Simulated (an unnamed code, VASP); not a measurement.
# Cross-check of Al between VASP and the unnamed code

One calculation is typed for both programs; each brings its own data sets. How far apart do they land? The cell is taken from a series of runs on this material, whose earlier steps may have relaxed, scaled, displaced or heated it; both programs get it as it stands.

Main program and level: unnamed code; plane waves, with VASP 6.6.1 beside it; zone-centre phonons at LDA.

## Step 1: The starting structure

The cell holds 5 atoms: 5 Al. Cell: a = 2.766 Å, b = 2.766 Å, c = 42.460 Å, α = 90.0°, β = 90.0°, γ = 120.0°. Vacuum lies along c.

## Step 2: unnamed code: zone-centre phonons, LDA

The unnamed code runs on its default PAW (the set named soft_2) files.

Second derivatives magnify differences that forces hide, and they need a tight electronic threshold.

input.yaml

```yaml
crystal:
  lattice:
    - [2.7659423349, 2.795e-06, 0.0]
    - [-1.382973588, 2.3953749299, 0.0]
    - [0.0, 0.0, 42.460003127]
  atoms:
    - { symbol: Al, position: [0.0, 0.0, 0.1523886527] }
    - { symbol: Al, position: [0.3333333333, 0.6666666667, 0.2077724959] }
    - { symbol: Al, position: [0.6666666667, 0.3333333333, 0.262953113] }
    - { symbol: Al, position: [0.0, 0.0, 0.3181337301] }
    - { symbol: Al, position: [0.3333333333, 0.6666666667, 0.3735175733] }
  periodic: [true, true, false]
kpoints:
  mp_grid: { grid: [12, 12, 1] }
hamiltonian:
  xc: lda
scf:
  occupations: { method: methfessel_paxton, width: 0.15 }
output:
  eigenvalues: true
phonons:
  method: dfpt
  qmesh: [3, 3, 1]
  temperatures: { t_max: 1000, t_step: 50 }
  qpath:
    path:
      - [0.0, 0.0, 0.0]
      - [0.5, 0.0, 0.0]
      - [0.33333333, 0.33333333, 0.0]
      - [0.0, 0.0, 0.0]
    npoints: 10
```

Started as:

```sh
$ dft run input.yaml --threads 8 --pin off --max-ram 14336MiB --backend cpu --events-out ev --progress --plain --runs-dir out
```

Numbers of over 12 decimals in the logs are rounded to 6 here.

The program printed:

```text
Warning: crystal.symmetry: narrowed to the stabiliser of the run's FFT grids — unitary ops 12 → 6. A phonons.method: dfpt run fills in the rows of the dynamical matrix that it does not solve by its symmetry operations, which is exact only for operations that map its FFT grids onto themselves: filled in by any other, the frequencies could depend on the order in which like atoms are typed, or, by more than the grids' own error, on where the crystal sits among the grids' points. Excluded: 6 operations. The run can therefore solve more perturbations, solve them on more k-points, or both, and cost more. [rest of the remark cut]
Engine: dft, x86_64-unknown-linux-gnu
Pseudopotentials: kind: paw
Pseudopotential: Al, paw, valence charge 3, recommended cutoff 420 eV (normal), Al.paw
Functional definition: SPW92
  exchange = slater_x
  correlation = pw_c
Crystal: 5 atoms, lattice volume = 281.318 Å³
Basis set: ecut = 420 eV, 5493 PW (Γ), exchange–correlation on 40×40×576 points (8 copies of the dense FFT grid, shifted against one another)
Bands: 13, of which v1, the nominal top of the filled ones, is band 8 counted from 1 (7 counted from 0)
Symmetry: 12 space group operations
k-points: 19 of 144 (irreducible under 6 space group operations, time reversal used)
Non-local potential: Al, projectors of the file, l = 0: 2, l = 1: 2, l = 2: 1
PAW form: soft (Blöchl's): semilocal exchange-correlation on the pseudo side does not see the compensation charge
PAW frozen core: Al, regenerated for the run's functional, and the local potential with it (the file was generated under x = pbe(κ = 0.804, μ = 0.219515), c = pbe(β = 0.066725))
PAW one-centre angular grid: Al, 110 points (default); XC on 64 Gauss nodes
Initial density: superposition of atomic densities (neutral atoms: chi_scale 0, normalization atom), corrected by the library's trained network
Initial wavefunctions: pseudopotential atomic-orbital guess
Functional: x = slater, c = lda
SCF iter   1: F=—  HF=-2563.620709 eV  |F-HF|=—  |Δ(HF+E_count)|=         —  Δρ=2.47e-3  dr2=2.36e-1  ethr=1.77e-3  ⟨swp⟩=11.8  Hψ=2657  notcnv=0
preconditioner: auto → LDOS  [metal: Δε(μ)=0.093 eV  Ē_g=7.025 eV  σ=0.150 eV  W_gap=0.49  n_scr=22 (ndim 8)  ℏωp=8.6 eV  f_vac=0.652  D(μ)=1.99/eV (n_scr^D=14)  β→1.0]
SCF iter   2: F=—  HF=-2563.607363 eV  |F-HF|=—  |Δ(HF+E_count)|=   1.33e-2  S|Δr|=    0.00e0  Δρ=8.57e-4  dr2=2.95e-2  ethr=1.57e-3  ⟨swp⟩=1.4  Hψ=421  notcnv=0  defer=7
SCF iter   3: F=—  HF=-2563.605632 eV  |F-HF|=—  |Δ(HF+E_count)|=   1.73e-3  S|Δr|=    0.00e0  Δρ=3.28e-4  dr2=3.50e-3  ethr=1.96e-4  ⟨swp⟩=2.5  Hψ=363  notcnv=0  defer=7
SCF iter   4: F=—  HF=-2563.605367 eV  |F-HF|=—  |Δ(HF+E_count)|=   2.65e-4  S|Δr|=    0.00e0  Δρ=6.78e-5  dr2=1.36e-4  ethr=2.33e-5  ⟨swp⟩=2.3  Hψ=365  notcnv=0  defer=7
SCF iter   5: F=—  HF=-2563.605375 eV  |F-HF|=—  |Δ(HF+E_count)|=   8.08e-6  S|Δr|=    0.00e0  Δρ=2.15e-5  dr2=4.12e-6  ethr=9.08e-7  ⟨swp⟩=2.8  Hψ=404  notcnv=0  defer=7
SCF iter   6: F=—  HF=-2563.605379 eV  |F-HF|=—  |Δ(HF+E_count)|=   3.80e-6  S|Δr|=    0.00e0  Δρ=4.49e-6  dr2=1.81e-7  ethr=2.75e-8  ⟨swp⟩=3.2  Hψ=511  notcnv=0  defer=7
SCF iter   7: F=—  HF=-2563.605400 eV  |F-HF|=—  |Δ(HF+E_count)|=   2.12e-5  S|Δr|=    0.00e0  Δρ=1.00e-6  dr2=5.50e-9  ethr=1.20e-9  ⟨swp⟩=2.7  Hψ=449  notcnv=0  defer=7
SCF iter   8: F=—  HF=-2563.605400 eV  |F-HF|=—  |Δ(HF+E_count)|=   1.96e-8  S|Δr|=    0.00e0  Δρ=1.09e-7  dr2=5.32e-11  ethr=3.67e-11  ⟨swp⟩=3.3  Hψ=510  notcnv=0  defer=7
SCF iter   9: F=-2563.605400 eV  HF=-2563.605400 eV  |F-HF|=3.09e-11  |Δ(HF+E_count)|=   1.57e-9  S|Δr|=    0.00e0  Δρ=1.39e-8  dr2=8.67e-13  ethr=1.00e-12  ⟨swp⟩=17.6  Hψ=2313  notcnv=0
SCF 1 converged in 9 iterations: F = -2563.605400 eV  dr2 = 8.67e-13
  greatest PAW one-centre occupation: 0.471 electrons in one spin orbital (limit 2), on the Al atom at site 4 (counted from 0), in its partial waves of l = 0
phonons: the bands overlap, so this run is a metal and interpolates without the dipole-dipole term. If the crystal is really an insulator or semiconductor, its LO-TO splitting is missing
NSCF: frozen V_eff on 19 k-points
NSCF: frozen V_eff on 74 k-points
DFPT response loops at q = (0, 0, 0) (fractional): preconditioner auto → none (partly filled bands, converged f_vac=0.653); β = 0.50; Broyden in place of MSR1
NSCF: frozen V_eff on 288 k-points
DFPT response loops at q = (0, 0.333333, 0) (fractional): mixed as the last ones told, above
NSCF: frozen V_eff on 288 k-points
DFPT response loops at q = (0.333333, 0.333333, 0) (fractional): mixed as the last ones told, above
SCF converged after 9 iterations
Stability not checked: this state was not tested for a lower state beside it, because cold or Methfessel-Paxton smearing, or corrected tetrahedra, fill the levels in a way that the test cannot read (fill_not_monotonic; see scf.lower_state_search)
Free energy (F): -2563.605400 eV
Harris-Foulkes:  -2563.605400 eV  (|F-HF|=3.09e-11)
Internal energy: -2563.603589 eV  (E = F + TS)
E sigma→0 (E₀):  -2563.604947 eV
Entropy (-TS):   -0.001812 eV (-0.362 meV/atom)
Fermi energy:    -4.145961 eV
--- Per-component energies (eV) ---
  E_band       = -128.818471
  E_kinetic    = 115.097476
  E_local      = -20600.449682  (includes V_loc(G=0)·N_el)
  E_nonlocal   = 55.767731
  E_hartree    = 10233.546198
  E_xc         = -196.431843
  E_vxc        = -146.083011  (∫ρ·V_xc dr)
  E_paw        = -2216.612634  (= ΣΔE_a)
  E_vpaw       = -20.243369  (= ΣTr[D̂ρ^β])
  E_aug_tail   = -0.000019  (compensation charges beyond the density's cutoff)
  E_ewald      = 10045.200602
  E_core_change = 0.278583  (= ΣΔE_core)
  E_smearing   = -0.001812  (= −TS)
  E_closure    = 0.000000  (closes the sum)
  Σ components = -2563.605400   (vs F -2563.605400, Δ=0.00e0)
--- Band table (eV; the first three rows and the last of 19) ---
  k-point 0: bands = [... 4 lower, -10.3198, -8.1770, -5.8093, -3.4357, -1.4587 (-1.4588°), -0.3519 (-0.3623°), 0.2442, 0.7210, ... 1 higher]
  k-point 1: bands = [... 4 lower, -10.1447, -8.0102, -5.6429, -3.2714, -1.2920 (-1.2920°), -0.1777 (-0.1876°), 0.4194, 0.8970, ... 1 higher]
  k-point 2: bands = [... 4 lower, -9.6224, -7.5104, -5.1479, -2.7902, -0.8157 (-0.8158°), 0.3255 (0.3176°), 0.9137, 1.3729, ... 1 higher]
  k-point 18: bands = [... 4 lower, -6.5125, -6.5125, -5.7494, -5.7494, -5.2513, -4.5477, -3.3361, -3.3361, ... 1 higher]
  ° read free of the cell's end (the report's vacuum.weakly_bound_levels)
--- Phonons (Γ-DFPT): 10 representative perturbations + reference (Σ response iterations 35) ---
  ASR residual: 1.800e-5 → 0.000e0 eV/Å²; symmetrization residual: 6.330e-6 eV/Å²
  The last average, over the group as it would stand without the narrowing to the FFT grids, took up to 1.398e-6 eV/Å² of the zone centre's force constants
  ASR residual per site (eV/Å²): 7.40e-6 3.08e-6 9.27e-6 2.18e-6 1.80e-5
  Γ frequencies (cm⁻¹): 0.00 0.00 0.00 43.29 43.29 86.27 86.27 115.09 115.09 116.14 133.02 133.02 184.98 266.06 299.89
--- Phonons (arbitrary-q DFPT): 3 irreducible q on the 3×3×1 mesh ---
  q = [0.0000, 0.0000, 0.0000] (star 1, of the zone-centre solve; hermiticity 1.23e-6, symmetrization 6.17e-7, taken by the last average 2.72e-7): -0.00 -0.00 0.00 43.29 43.29 86.27 86.27 115.09 115.09 116.14 133.02 133.02 184.98 266.06 299.89
  q = [0.0000, 0.3333, 0.0000] (star 6, 15 solved perturbations in 1830 linear systems a pass and spin channel, the states on 144 of 144 k-point pairs; hermiticity 1.16e-7, symmetrization 3.08e-7, taken by the last average 5.97e-7): 116.69 129.74 146.46 149.13 161.43 164.09 179.11 193.14 207.78 247.19 276.14 283.08 291.56 302.66 318.57
  q = [0.3333, 0.3333, 0.0000] (star 2, 10 solved perturbations in 875 linear systems a pass and spin channel, the states on 144 of 144 k-point pairs; hermiticity 1.24e-7, symmetrization 9.49e-8, taken by the last average 6.44e-7): 157.62 157.62 184.97 191.67 191.67 260.88 268.52 280.45 280.45 290.14 290.14 291.67 306.66 313.05 313.05
  sum rule: each row above includes the acoustic sum rule's correction from the zone centre's row sums; it moved no ω² by more than (0.43 cm⁻¹)²
  mesh force constants: q→R imaginary residual 1.99e-16; ASR residual 1.800e-5 → 0.000e0 eV/Å²; symmetrization residual 5.329e-15 eV/Å²
  interpolated dispersion: 31 rows × 15 modes
  density of states and harmonic sums: on the 27×27×1 q-mesh, interpolated from the force constants of a 3×3×1 supercell (no non-analytic term)
  largest difference from the sums on the solved wave vectors: F 5.46e-2 eV, S 8.22e-5 and C_V 2.77e-5 eV/K
  zero-point energy: 0.195881 eV/cell   skipped modes (ω ≤ 0): 4, of them read as no rigid motion or as one in doubt: 1 (8.230e-3 modes/cell left out, lowest -11.51 cm⁻¹)   left out of the sums: 8.23e-4 of the cell's modes: C_V's classical limit lies that fraction below 3 k_B per atom; for a crystal, a wire or a layer, F and S can be off by more, and a phonons.interpolated_qmesh denser along its periods is the remedy for the sampling
```

It took 94 s on 8 threads of Intel Xeon Platinum 8488C (Sapphire Rapids), shared host; peak memory 1.6 GiB.

Reading the cycles: dr2 is the Hartree energy of the density residual (eV), the measure of convergence; HF is the Harris–Foulkes estimate of the energy, which meets the free energy F at convergence.

(Part 1 of 3 ends here.)

[Lines on the potential files, build, host, timing and source positions are cut from VASP's logs without a mark.]

[Logs are printed without paths, hosts, clocks, repeated set-up lines and the standing remarks that a program may print on its own settings, such as how far it seeks lower states.]

[Hosts, paths, dates, database ids (printed as entryN), source tags and the programs' standing remarks are cut or masked in the printed files.]
